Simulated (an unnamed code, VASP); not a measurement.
# SnGe: VASP beside the unnamed code, part 2 of 2

Aim: how closely do two programs agree when they are given the same cell, functional and k mesh? The cell is taken from a series of runs on this material, whose earlier steps may have relaxed, scaled, displaced or heated it; both programs get it as it stands.

VASP 6.6.1 and the unnamed code.

So far: The structure; VASP: zone-centre phonons, PBEsol, pair 1.

## Step 3: unnamed code: zone-centre phonons, PBEsol, pair 1

Level of this step: the unnamed code beside VASP: Kohn-Sham DFT, plane waves, PBEsol (unnamed code).

The unnamed code runs on its PAW soft_1 files.

The same cell, functional, mesh and smearing now go to the unnamed code, which takes its cutoff from its data sets.

Contents of input.yaml:

```yaml
crystal:
  lattice:
    - [4.2995433708, 0.0, 0.0]
    - [-2.1497716854, 3.7979840594, 0.0]
    - [0.0, 0.0, 25.3]
  atoms:
    - { symbol: Ge, position: [0.3343225898, 0.6686451795, 0.4096941368] }
    - { symbol: Sn, position: [0.6656774102, 0.3313548205, 0.3808196972] }
  periodic: [true, true, false]
kpoints:
  mp_grid: { grid: [9, 9, 1] }
hamiltonian:
  xc: pbesol
  pseudopotentials: { kind: paw, paw: { folder: soft_1 }, xc_functional: pbe }
scf:
  occupations: { method: gaussian, width: 0.01 }
output:
  eigenvalues: true
phonons:
  method: dfpt
```

Launch:

```console
$ dft run input.yaml --threads 4 --pin off --max-ram 16384MiB --backend cpu --events-out ev --progress --plain --runs-dir out
```

Numbers of over 12 decimals in the logs are rounded to 6 here.

The log of the run:

```text
zone centre: on kpoints.mp_grid the ground state, and the responses unless they are solved on pairs of k-points, stand on 25 of the mesh's 81 k-points, reduced under 2 symmetry operations, with k and −k counted as one. Each operation leaves every solved displacement unchanged or reverses it
Engine: dft, aarch64-unknown-linux-gnu
Pseudopotentials: kind: paw
Pseudopotential: Ge, paw, valence charge 14, recommended cutoff 420 eV (normal), soft_1/Ge.paw
Pseudopotential: Sn, paw, valence charge 14, recommended cutoff 420 eV (normal), soft_1/Sn.paw
Functional definition: PBEsol
  exchange = pbesol_x
  correlation = pbesol_c
Crystal: 2 atoms, lattice volume = 413.139 Å³
Basis set: ecut = 420 eV, 8115 PW (Γ), exchange–correlation on 60×60×360 points (8 copies of the dense FFT grid, shifted against one another)
Bands: 18, of which v1, the nominal top of the filled ones, is band 14 counted from 1 (13 counted from 0)
Symmetry: 2 space group operations
k-points: 25 of 81 (time reversal used)
Non-local potential: Ge, projectors of the file, l = 0: 2, l = 1: 2, l = 2: 3, l = 3: 1
Non-local potential: Sn, projectors of the file, l = 0: 2, l = 1: 2, l = 2: 2, l = 3: 1
PAW form: soft (Blöchl's): semilocal exchange-correlation on the pseudo side does not see the compensation charge
PAW frozen core: Ge, regenerated for the run's functional, and the local potential with it (the file was generated under x = pbe(κ = 0.804, μ = 0.219515), c = pbe(β = 0.066725))
PAW frozen core: Sn, regenerated for the run's functional, and the local potential with it (the file was generated under x = pbe(κ = 0.804, μ = 0.219515), c = pbe(β = 0.066725))
PAW one-centre angular grid: Ge, 590 points (default); XC on 64 Gauss nodes
PAW one-centre angular grid: Sn, 590 points (default); XC on 64 Gauss nodes
Initial density: superposition of atomic densities (neutral atoms: chi_scale 0, normalization atom)
Initial wavefunctions: pseudopotential atomic-orbital guess
Functional: x = pbesol(κ = 0.804, μ = 0.123457), c = pbesol(β = 0.046)
iter 1 solved again at ethr=2.55e-3 eV; its pass at ethr=3.10e-3 eV (dr2=7.14e-1 eV) is discarded
SCF iter   1: F=—  HF=-10202.363762 eV  |F-HF|=—  |Δ(HF+E_count)|=         —  Δρ=1.00e-2  dr2=7.24e-1  ethr=2.55e-3  ⟨swp⟩=1.0  Hψ=4012  notcnv=0
preconditioner: auto → Resta (q_TF=auto, 1.742 Å⁻¹)  ε∞=1.4  [insulator: Δε(μ)=0.173 eV  Ē_g=8.032 eV  σ=0.010 eV  W_gap=1.00  n_scr=36 (ndim 8)  ℏωp=5.2 eV  f_vac=0.781  D(μ)=0.00/eV (n_scr^D=0)  ε∞_Penn≈1.4  vacuum switching on, ρ_ref=4.7e-3 e/Å³]
SCF iter   2: F=—  HF=-10202.222328 eV  |F-HF|=—  |Δ(HF+E_count)|=   1.41e-1  Δρ=5.17e-3  dr2=3.04e-1  ethr=2.55e-3  ⟨swp⟩=4.9  Hψ=1062  notcnv=0
SCF iter   3: F=—  HF=-10202.201078 eV  |F-HF|=—  |Δ(HF+E_count)|=   2.12e-2  Δρ=3.29e-3  dr2=2.10e-1  ethr=1.08e-3  ⟨swp⟩=4.4  Hψ=1159  notcnv=0
SCF iter   4: F=—  HF=-10202.168023 eV  |F-HF|=—  |Δ(HF+E_count)|=   3.31e-2  Δρ=8.90e-4  dr2=2.05e-3  ethr=7.52e-4  ⟨swp⟩=4.0  Hψ=914  notcnv=0
SCF iter   5: F=—  HF=-10202.168269 eV  |F-HF|=—  |Δ(HF+E_count)|=   2.47e-4  Δρ=2.70e-4  dr2=2.57e-4  ethr=7.31e-6  ⟨swp⟩=4.0  Hψ=1149  notcnv=0
SCF iter   6: F=—  HF=-10202.168319 eV  |F-HF|=—  |Δ(HF+E_count)|=   4.96e-5  Δρ=8.24e-5  dr2=2.57e-5  ethr=9.17e-7  ⟨swp⟩=3.6  Hψ=1104  notcnv=0
SCF iter   7: F=—  HF=-10202.168333 eV  |F-HF|=—  |Δ(HF+E_count)|=   1.39e-5  Δρ=1.25e-5  dr2=8.57e-7  ethr=9.17e-8  ⟨swp⟩=2.9  Hψ=861  notcnv=0
SCF iter   8: F=—  HF=-10202.168362 eV  |F-HF|=—  |Δ(HF+E_count)|=   2.90e-5  Δρ=3.70e-6  dr2=7.11e-8  ethr=3.06e-9  ⟨swp⟩=3.0  Hψ=862  notcnv=0
SCF iter   9: F=—  HF=-10202.168362 eV  |F-HF|=—  |Δ(HF+E_count)|=   1.37e-7  Δρ=1.34e-6  dr2=8.11e-9  ethr=2.54e-10  ⟨swp⟩=3.4  Hψ=911  notcnv=0
SCF iter  10: F=—  HF=-10202.168362 eV  |F-HF|=—  |Δ(HF+E_count)|=  7.66e-10  Δρ=2.46e-7  dr2=2.56e-10  ethr=2.90e-11  ⟨swp⟩=2.9  Hψ=928  notcnv=0
SCF iter  11: F=—  HF=-10202.168362 eV  |F-HF|=—  |Δ(HF+E_count)|=  2.76e-10  Δρ=7.63e-8  dr2=3.43e-11  ethr=1.00e-12  ⟨swp⟩=2.8  Hψ=877  notcnv=0
SCF iter  12: F=—  HF=-10202.168362 eV  |F-HF|=—  |Δ(HF+E_count)|=  1.09e-11  Δρ=2.41e-8  dr2=1.12e-11  ethr=1.00e-12  ⟨swp⟩=11.1  Hψ=3110  notcnv=0
SCF iter  13: F=-10202.168362 eV  HF=-10202.168362 eV  |F-HF|=1.09e-11  |Δ(HF+E_count)|=  7.28e-12  Δρ=7.60e-9  dr2=6.87e-13  ethr=1.00e-12  ⟨swp⟩=7.0  Hψ=1958  notcnv=0
SCF 1 converged in 13 iterations: F = -10202.168362 eV  dr2 = 6.87e-13
  greatest PAW one-centre occupation: 0.998 electrons in one spin orbital (limit 2), on the Ge atom at site 0 (counted from 0), in its partial waves of l = 2
DFPT response loops at Γ: preconditioner auto → none (the input reference at scf.mixing.eps_inf says where Resta's filter doesn't serve); β = 0.50; Broyden in place of MSR1
SCF converged after 13 iterations
Free energy (F): -10202.168362 eV
Harris-Foulkes:  -10202.168362 eV  (|F-HF|=1.09e-11)
Internal energy: -10202.168362 eV  (E = F + TS)
E sigma→0 (E₀):  -10202.168362 eV
Fermi energy:    -4.411166 eV
--- Per-component energies (eV) ---
  E_band       = -615.365882
  E_kinetic    = 258.949487
  E_local      = -27833.408427  (includes V_loc(G=0)·N_el)
  E_nonlocal   = 364.106939
  E_hartree    = 13674.470748
  E_xc         = -194.169578
  E_vxc        = -143.229599  (∫ρ·V_xc dr)
  E_paw        = -6265.736719  (= ΣΔE_a)
  E_vpaw       = -610.726074  (= ΣTr[D̂ρ^β])
  E_aug_tail   = 0.000309  (compensation charges beyond the density's cutoff)
  E_ewald      = 9792.416101
  E_core_change = 1.202777  (= ΣΔE_core)
  E_smearing   = -0.000000  (= −TS)
  E_closure    = 0.000000  (closes the sum)
  Σ components = -10202.168362   (vs F -10202.168362, Δ=0.00e0)
--- Band table (eV; the first three rows and the last of 25) ---
  k-point 0: bands = [... 10 lower, -14.7608, -7.7110, -4.8871, -4.7324, -4.2444, -2.1275 (-2.1275°), -0.8835, -0.8196]
  k-point 1: bands = [... 10 lower, -14.6451, -7.8936, -5.9263, -4.9654, -3.1066, -2.0969, -1.0098, -0.3961]
  k-point 2: bands = [... 10 lower, -14.3045, -8.7780, -6.3105, -5.4302, -2.7185, -2.1912, -0.4571, 0.2800]
  k-point 24: bands = [... 10 lower, -13.4007, -10.4007, -6.9936, -5.5952, -3.1591, -0.9647, -0.3806, 0.4883]
  ° read free of the cell's end (the report's vacuum.weakly_bound_levels)
--- Phonons (Γ-DFPT): 6 representative perturbations + reference, on 25 of 81 k-points (Σ response iterations 21) ---
  k mesh reduced under 2 symmetry operations, with k and −k counted as one. Each operation leaves every solved displacement unchanged or reverses it
  ASR residual: 1.058e-4 → 0.000e0 eV/Å²; symmetrization residual: 6.688e-6 eV/Å²
  ASR residual per site (eV/Å²): 7.64e-5 1.06e-4
  Γ frequencies (cm⁻¹): 0.00 0.00 0.00 140.65 227.25 229.05
  non-analytic LO–TO correction: not included (Born effective charges unavailable; polar crystals: no LO–TO splitting at Γ)
```

Wall time 38 s (4 threads of Arm Neoverse V1, shared host); peak memory 1.2 GiB.

The column dr2 measures how far the density is from self-consistency, as an energy; F and HF (Harris–Foulkes) agree once it is small.

## Step 4: Comparison

Known differences besides the potentials themselves: the unnamed code cuts the interaction across the vacuum, VASP repeats the sheet with a dipole correction (LDIPOL); the cutoff is 420 eV in the unnamed code and 500 eV in VASP; the unnamed code makes its cores anew for this functional, VASP keeps those of its PBE data sets. Total energies have different zeros and are not compared.

Compared:

```tsv
quantity	unnamed code	VASP	difference
frequency 1 of the sorted lists (cm⁻¹)	0.0	-55.8	+55.8
```

That frequency is where the two lists differ most. Here are all the zone-centre modes by rising frequency (cm⁻¹; imaginary ones negative). Three are rigid translations and should lie at zero:

```tsv
program	modes
unnamed code	0.0, 0.0, 0.0, 140.7, 227.2, 229.1
VASP	-55.8, -0.2, -0.1, 137.7, 227.1, 229.1
```

Not compared: the zone-centre modes one by one (VASP has an acoustic mode far from zero). Where the cell holds vacuum, a pressure given here is an average over it and none of the material.

## Step 5: VASP: zone-centre phonons, PBEsol, pair 2

Second derivatives magnify differences that forces hide, and they need a tight electronic threshold.

Contents of INCAR:

```
SYSTEM = SnGe
PREC = Accurate
ENCUT = 500
EDIFF = 1E-08
NELM = 120
ISMEAR = 0
SIGMA = 0.01
LREAL = .FALSE.
ALGO = Normal
GGA = PS
NBANDS = 20
LORBIT = 11
LWAVE = .FALSE.
LCHARG = .FALSE.
ISIF = 2
LDIPOL = .TRUE.
IDIPOL = 3
DIPOL = 0.5 0.5 0.395
LVHAR = .TRUE.
IBRION = 8
LASPH = .TRUE.
GGA_COMPAT = .FALSE.
EFERMI = MIDGAP
NELMDL = -8
KPAR = 2
```

Contents of POSCAR:

```
SnGe
1.0
    4.4285296719      0.0000000000      0.0000000000
   -2.2142648360      3.7235137838      0.0000000000
    0.0000000000      0.0000000000     25.3000000000
Ge Sn
1 1
Direct
    0.3318079247      0.6636158495      0.4095459972
    0.6681920753      0.3363841505      0.3809678368
```

Contents of KPOINTS:

```
Automatic mesh
0
Gamma
9 9 1
0 0 0
```

The projector-augmented-wave data sets are Ge_d and Sn_d (PBE family, release 64).

Launch:

```console
$ mpirun -np 2 vasp_std
```

The log of the run:

```text
[banner, memory and clock lines left out]
running    2 mpi-ranks, on    1 nodes
[...]
[... a notice as in an earlier step ...]

 LDA part: xc-table for (Slater+PW92), standard interpolation
 POSCAR, INCAR and KPOINTS ok, starting setup
[...]
entering main loop
       N       E                     dE             d eps       ncg     rms          rms(c)
DAV:   1     0.160768774953E+03    0.16077E+03   -0.13113E+04  1224   0.118E+03
DAV:   2     0.755848619802E+01   -0.15321E+03   -0.15054E+03  1188   0.256E+02
DAV:   3    -0.765882275039E+01   -0.15217E+02   -0.15181E+02  1368   0.105E+02
DAV:   4    -0.819297949343E+01   -0.53416E+00   -0.53357E+00  1232   0.237E+01
[...]
DAV:  26    -0.799877665207E+01   -0.58694E-07    0.19315E-10   984   0.118E-04    0.943E-06
DAV:  27    -0.799877667352E+01   -0.21443E-07    0.54362E-10   968   0.940E-05    0.353E-06
DAV:  28    -0.799877667883E+01   -0.53114E-08    0.75453E-10   864   0.545E-05
   1 F= -.79987767E+01 E0= -.79987767E+01  d E =-.127015E-31
[...]
RMM:  23    -0.219767879832E+00    0.37944E-07   -0.12679E-08  1997   0.242E-05    0.131E-06
RMM:  24    -0.219767869624E+00    0.10207E-07   -0.94696E-09  1972   0.232E-05    0.291E-06
RMM:  25    -0.219767874718E+00   -0.50933E-08   -0.96051E-09  1936   0.227E-05    0.183E-06
 first order change of Fermi-energy   0.16350E+00
 force on displaced ion       2 direction 2 :   0.000  -8.534   0.128
 Linear response progress:
  Degree of freedom:   6/  6
       N       E                     dE             d eps       ncg     rms          rms(c)
RMM:   1    -0.225050358871E+00   -0.22505E+00    0.92323E-01  1151   0.110E+01
RMM:   2    -0.231369385972E+00   -0.63190E-02   -0.33967E-02  1895   0.169E+00    0.222E-01
RMM:   3    -0.224247829377E+00    0.71216E-02   -0.11491E-02  1792   0.833E-01    0.541E-02
RMM:   4    -0.224015298744E+00    0.23253E-03   -0.20695E-03  1868   0.459E-01    0.415E-02
[...]
RMM:  14    -0.224844069813E+00    0.15699E-05   -0.85706E-08  2161   0.762E-04    0.107E-04
RMM:  15    -0.224842285936E+00    0.17839E-05   -0.42098E-08  1827   0.535E-04    0.579E-05
RMM:  16    -0.224842288712E+00   -0.27752E-08   -0.52764E-09  2097   0.228E-04    0.428E-05
 first order change of Fermi-energy  -0.11969E+01
 force on displaced ion       2 direction 3 :  -0.000   0.100  -5.820
 Linear response finished
```

Hardware: 2 MPI ranks of AMD EPYC 9R45 (Zen 5), shared host.

OUTCAR, selected parts (step 5):

```text
  Total       -1.1746438     -0.4741483     -0.0255832      0.0000000      0.0005653     -0.0000000
  in kB       -4.5111133     -1.8209235     -0.0982501      0.0000000      0.0021709     -0.0000000
  external PRESSURE =      -2.1434290 kB  Pullay stress =       0.0000000 kB

 POSITION                                       TOTAL-FORCE (eV/Angst)
 -----------------------------------------------------------------------------------
     -0.00000      2.47098     10.36151        -0.000000      0.001689      0.000543
      2.21426      1.25253      9.63849         0.000000     -0.001689     -0.000543
 -----------------------------------------------------------------------------------
    total drift:                               -0.000003      0.001836     -0.000655

[... 1 part as in an earlier step ...]

[... 1 further part left out ...]
```

## Step 6: unnamed code: zone-centre phonons, PBEsol, pair 2

The same cell, functional, mesh and smearing now go to the unnamed code, which takes its cutoff from its data sets.

The cell is taken from a series of runs on this material, whose earlier steps may have relaxed, scaled, displaced or heated it; both programs get it as it stands.

input.yaml, the sections that differ from step 3:

```yaml
crystal:
  lattice:
    - [4.4285296719, 0.0, 0.0]
    - [-2.214264836, 3.7235137838, 0.0]
    - [0.0, 0.0, 25.3]
  atoms:
    - { symbol: Ge, position: [0.3318079247, 0.6636158495, 0.4095459972] }
    - { symbol: Sn, position: [0.6681920753, 0.3363841505, 0.3809678368] }
  periodic: [true, true, false]
# kpoints, hamiltonian, scf, output, phonons: as in step 3
```

Launch:

```console
$ dft run input.yaml --threads 4 --pin off --max-ram 16384MiB --backend cpu --events-out ev --progress --plain --runs-dir out
```

The log of the run:

```text
[...]
Crystal: 2 atoms, lattice volume = 417.189 Å³
Basis set: ecut = 420 eV, 8187 PW (Γ), exchange–correlation on 60×60×360 points (8 copies of the dense FFT grid, shifted against one another)
Bands: 18, of which v1, the nominal top of the filled ones, is band 14 counted from 1 (13 counted from 0)
Symmetry: 2 space group operations
k-points: 25 of 81 (time reversal used)
[...]
k-point 2: bands = [... 10 lower, -14.2473, -8.7122, -6.2456, -5.6846, -3.0263, -2.1593, -0.3953, 0.3055]
  k-point 24: bands = [... 10 lower, -13.4441, -10.4086, -6.9422, -5.6120, -3.1725, -0.7200, -0.2321, 0.4904]
  ° read free of the cell's end (the report's vacuum.weakly_bound_levels)
[...]
ASR residual: 5.082e-5 → 0.000e0 eV/Å²; symmetrization residual: 1.557e-5 eV/Å²
  ASR residual per site (eV/Å²): 2.64e-5 5.08e-5
  Γ frequencies (cm⁻¹): 0.00 0.00 0.00 139.90 222.47 226.69
[...]
[key lines of the parts left out:]
SCF converged after 13 iterations
Free energy (F): -10202.159091 eV
Fermi energy:    -4.430808 eV
```

Run time: 44 s. Hardware: 4 threads of Arm Neoverse V1, shared host; peak memory 1.2 GiB.

## Step 7: Comparison

The two programs side by side:

```tsv
quantity	unnamed code	VASP	difference
frequency 1 of the sorted lists (cm⁻¹)	0.0	-55.2	+55.2
```

That frequency is where the two lists differ most. Here are all the zone-centre modes by rising frequency (cm⁻¹; imaginary ones negative). Three are rigid translations and should lie at zero:

```tsv
program	modes
unnamed code	0.0, 0.0, 0.0, 139.9, 222.5, 226.7
VASP	-55.2, -0.5, -0.4, 137.1, 222.2, 226.5
```

Not compared: the zone-centre modes one by one (VASP has an acoustic mode far from zero). Where the cell holds vacuum, a pressure given here is an average over it and none of the material.

## Step 8: What came out

```json
{
 "difference in frequency 1 of the sorted lists (zone-centre phonons, PBEsol, pair 1)": "56 cm⁻¹",
 "difference in frequency 1 of the sorted lists (zone-centre phonons, PBEsol, pair 2)": "55 cm⁻¹"
}
```

In words: The difference in frequency 1 of the sorted lists is 56 cm⁻¹ (zone-centre phonons, PBEsol, pair 1). What causes the difference of the zone-centre phonons, PBEsol, pair 1 pair stays open here. What causes the difference of the zone-centre phonons, PBEsol, pair 2 pair stays open here. Such differences can come from data sets, numerical settings and the points named under the comparisons, not from the functional's error against experiment.

## Rerun: the dipole correction in a response run

The input of VASP's phonon run in step 5 combines linear response (IBRION = 8) with the dipole correction (LDIPOL). VASP doesn't warn of that, but in this version the combination can spoil the modes that move atoms along the normal. The modes show it: a free slab can be moved in any direction at no cost, so three of them must be zero, yet only two lie within 10 cm⁻¹ of zero.

The rerun leaves the dipole correction out. Changes to INCAR:

```diff
-LDIPOL = .TRUE.
-IDIPOL = 3
-DIPOL = 0.5 0.5 0.395
-LVHAR = .TRUE.
-KPAR = 2
+KPAR = 4
```

KPAR shares the k points among the ranks. The runs side by side:

| run | LDIPOL |
| --- | --- |
| first run | on |
| rerun | off |
| finite displacements | on |

The modes in cm⁻¹, with imaginary ones negative and each column sorted, so that a row need not be the same vibration throughout:

| no. | first run | rerun | finite displacements | unnamed code, unchanged |
| --- | --- | --- | --- | --- |
| 1 | -55.2 | -0.4 | -0.2 | 0.0 |
| 2 | -0.5 | -0.3 | -0.1 | 0.0 |
| 3 | -0.4 | -0.2 | -0.1 | 0.0 |
| 4 | 137.1 | 139.6 | 139.6 | 139.9 |
| 5 | 222.2 | 222.1 | 222.3 | 222.5 |
| 6 | 226.5 | 226.5 | 226.5 | 226.7 |

Finite displacements (IBRION = 6) are an independent check, and do work with the dipole correction. Row by row, the rerun and that check differ by at most 0.3 cm⁻¹. The first run was on 2 MPI ranks of AMD EPYC 9R45 (Zen 5), shared host. The new runs used another build of VASP 6.6.1, on 4 MPI ranks of AMD EPYC (Zen 4) in a virtual machine, shared host.

Other runs of this study shared this setting, and were rerun too (modes are numbered from the lowest):

| run | quantity | first | rerun |
| --- | --- | --- | --- |
| PBEsol phonon run, first cell vector 4.300 Å | mode 1 (cm⁻¹) | -55.8 | -0.4 |
|  | mode 4 (cm⁻¹) | 137.7 | 140.1 |

Row by row, the first run and the rerun differ most at no. 1 (-55.2 against -0.4 cm⁻¹). Row by row, the rerun and the unnamed code differ by at most 0.4 cm⁻¹. These values supersede the first ones. Other numbers and conclusions above still rest on the first settings, and may be off too.

[Lines on the potential files, build, host, timing and source positions are cut from VASP's logs without a mark.]

[Logs are printed without paths, hosts, clocks, repeated set-up lines and the standing remarks that a program may print on its own settings, such as how far it seeks lower states.]

[Hosts, paths, dates, database ids (printed as entryN), source tags and the programs' standing remarks are cut or masked in the printed files.]

[VASP runs that did not converge can be left out without a line of their own.]
